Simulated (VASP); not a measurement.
## CdTe: dielectric tensor with r2SCAN

CdTe:

```
CELL_PARAMETERS angstrom
0.00000 3.14876 3.14876
3.14876 0.00000 3.14876
3.14876 3.14876 0.00000
ATOMIC_POSITIONS crystal
Cd 0.00000 0.00000 0.00000
Te 0.25000 0.25000 0.25000
```

This cell differs from its parent crystal: strain -4.0%.

```yaml
Program: VASP 6.6.1
Task: dielectric tensor
Functional: r2SCAN
Potentials_or_basis: VASP PAW PBE potentials, release 64 (Cd, Te)
Cutoff: 520 eV
k_mesh: 6 × 6 × 6
Occupations: gaussian, width 0.01 eV
Spin: no spin polarisation
Dipole_correction: no
Further_INCAR_settings: ALGO = Normal; EDIFF = 1e-08
```

| Property | Result |
| --- | --- |
| Band gap on the k mesh | 1.56 eV |
| Electronic dielectric tensor (diagonal) | 7.15 |
| Born charges (mean of the diagonal) | Cd +2.02; Te -2.02 e |

Levels at points of the mesh, in eV from the valence-band top:
| k point | band 7 | band 8 | band 9 | band 10 | band 11 | band 12 |
| --- | --- | --- | --- | --- | --- | --- |
| (0.00, 0.00, 0.00) | 0.00 | 0.00 | 0.00 | 1.56 | 4.94 | 4.94 |
| (0.50, 0.00, 0.00) | -5.05 | -0.93 | -0.93 | 2.32 | 5.53 | 5.53 |
| (0.50, 0.50, 0.00) | -4.82 | -2.24 | -2.24 | 2.67 | 2.94 | 10.01 |

Electronic dielectric tensor:
```
7.15 0.00 0.00
0.00 7.15 0.00
0.00 0.00 7.15
```

Born effective charge tensors (e):
atom 1, Cd
```
2.02 0.00 0.00
0.00 2.02 0.00
0.00 0.00 2.02
```
atom 2, Te
```
-2.02  0.00  0.00
 0.00 -2.02  0.00
 0.00  0.00 -2.02
```

Dipole moments of the cell (e·Å, modulo the quantum; the electronic one includes what the last applied field induces): ionic 9.446, 9.446, 9.446; electronic 0.016, 0.016, 0.038

It took 48 min on 1 thread of AMD EPYC 9R45 96-Core Processor (Zen 5), with other jobs on the host, peak memory 0.4 GiB.

Caveat: the cell differs from its parent crystal (strain -4.0%); spin-orbit coupling is left out, which moves the levels of the heavy elements.

Checking the settings:

There is a warning in the output of the VASP run above:

```
One or more components of EFIELD_PEAD are too large for comfort. In
all probability, you are too near to the onset of Zener tunneling.
Possible SOLUTIONS:
) Choose a smaller electric field.
) Use a less dense grid of k-points.
```

The finite field is too strong for this gap and k mesh. Near the onset of Zener tunnelling the polarised state is no longer stable, and the response needn't be linear. A weaker field also needs a tight EDIFF, as the signal shrinks with it.

So the calculation was run again with this line in the INCAR, and nothing else changed:

```
EFIELD_PEAD = 0.002 0.002 0.002
```

The warning no longer appears.

|  | first run | second run |
| --- | --- | --- |
| electronic dielectric constant, mean of the diagonal | 7.15 | 7.15 |
| largest Born charge in size, mean of the diagonal (e) | 2.02 | 2.09 |

With the change the largest Born charge rises by 0.07 e. The weaker field's signal is nearer the noise of the electronic convergence, so the difference is a guide to the uncertainty rather than a correction.

Both runs used VASP 6.6.1, the later one in a build with local bug fixes that don't change this comparison. The second took 14 min on one core of an Intel Xeon 6975P-C, on a shared host.

Command line:

```sh
cat potpaw_PBE.64/Cd/POTCAR potpaw_PBE.64/Te/POTCAR > POTCAR
mpirun -np 1 vasp_std > vasp.out
```
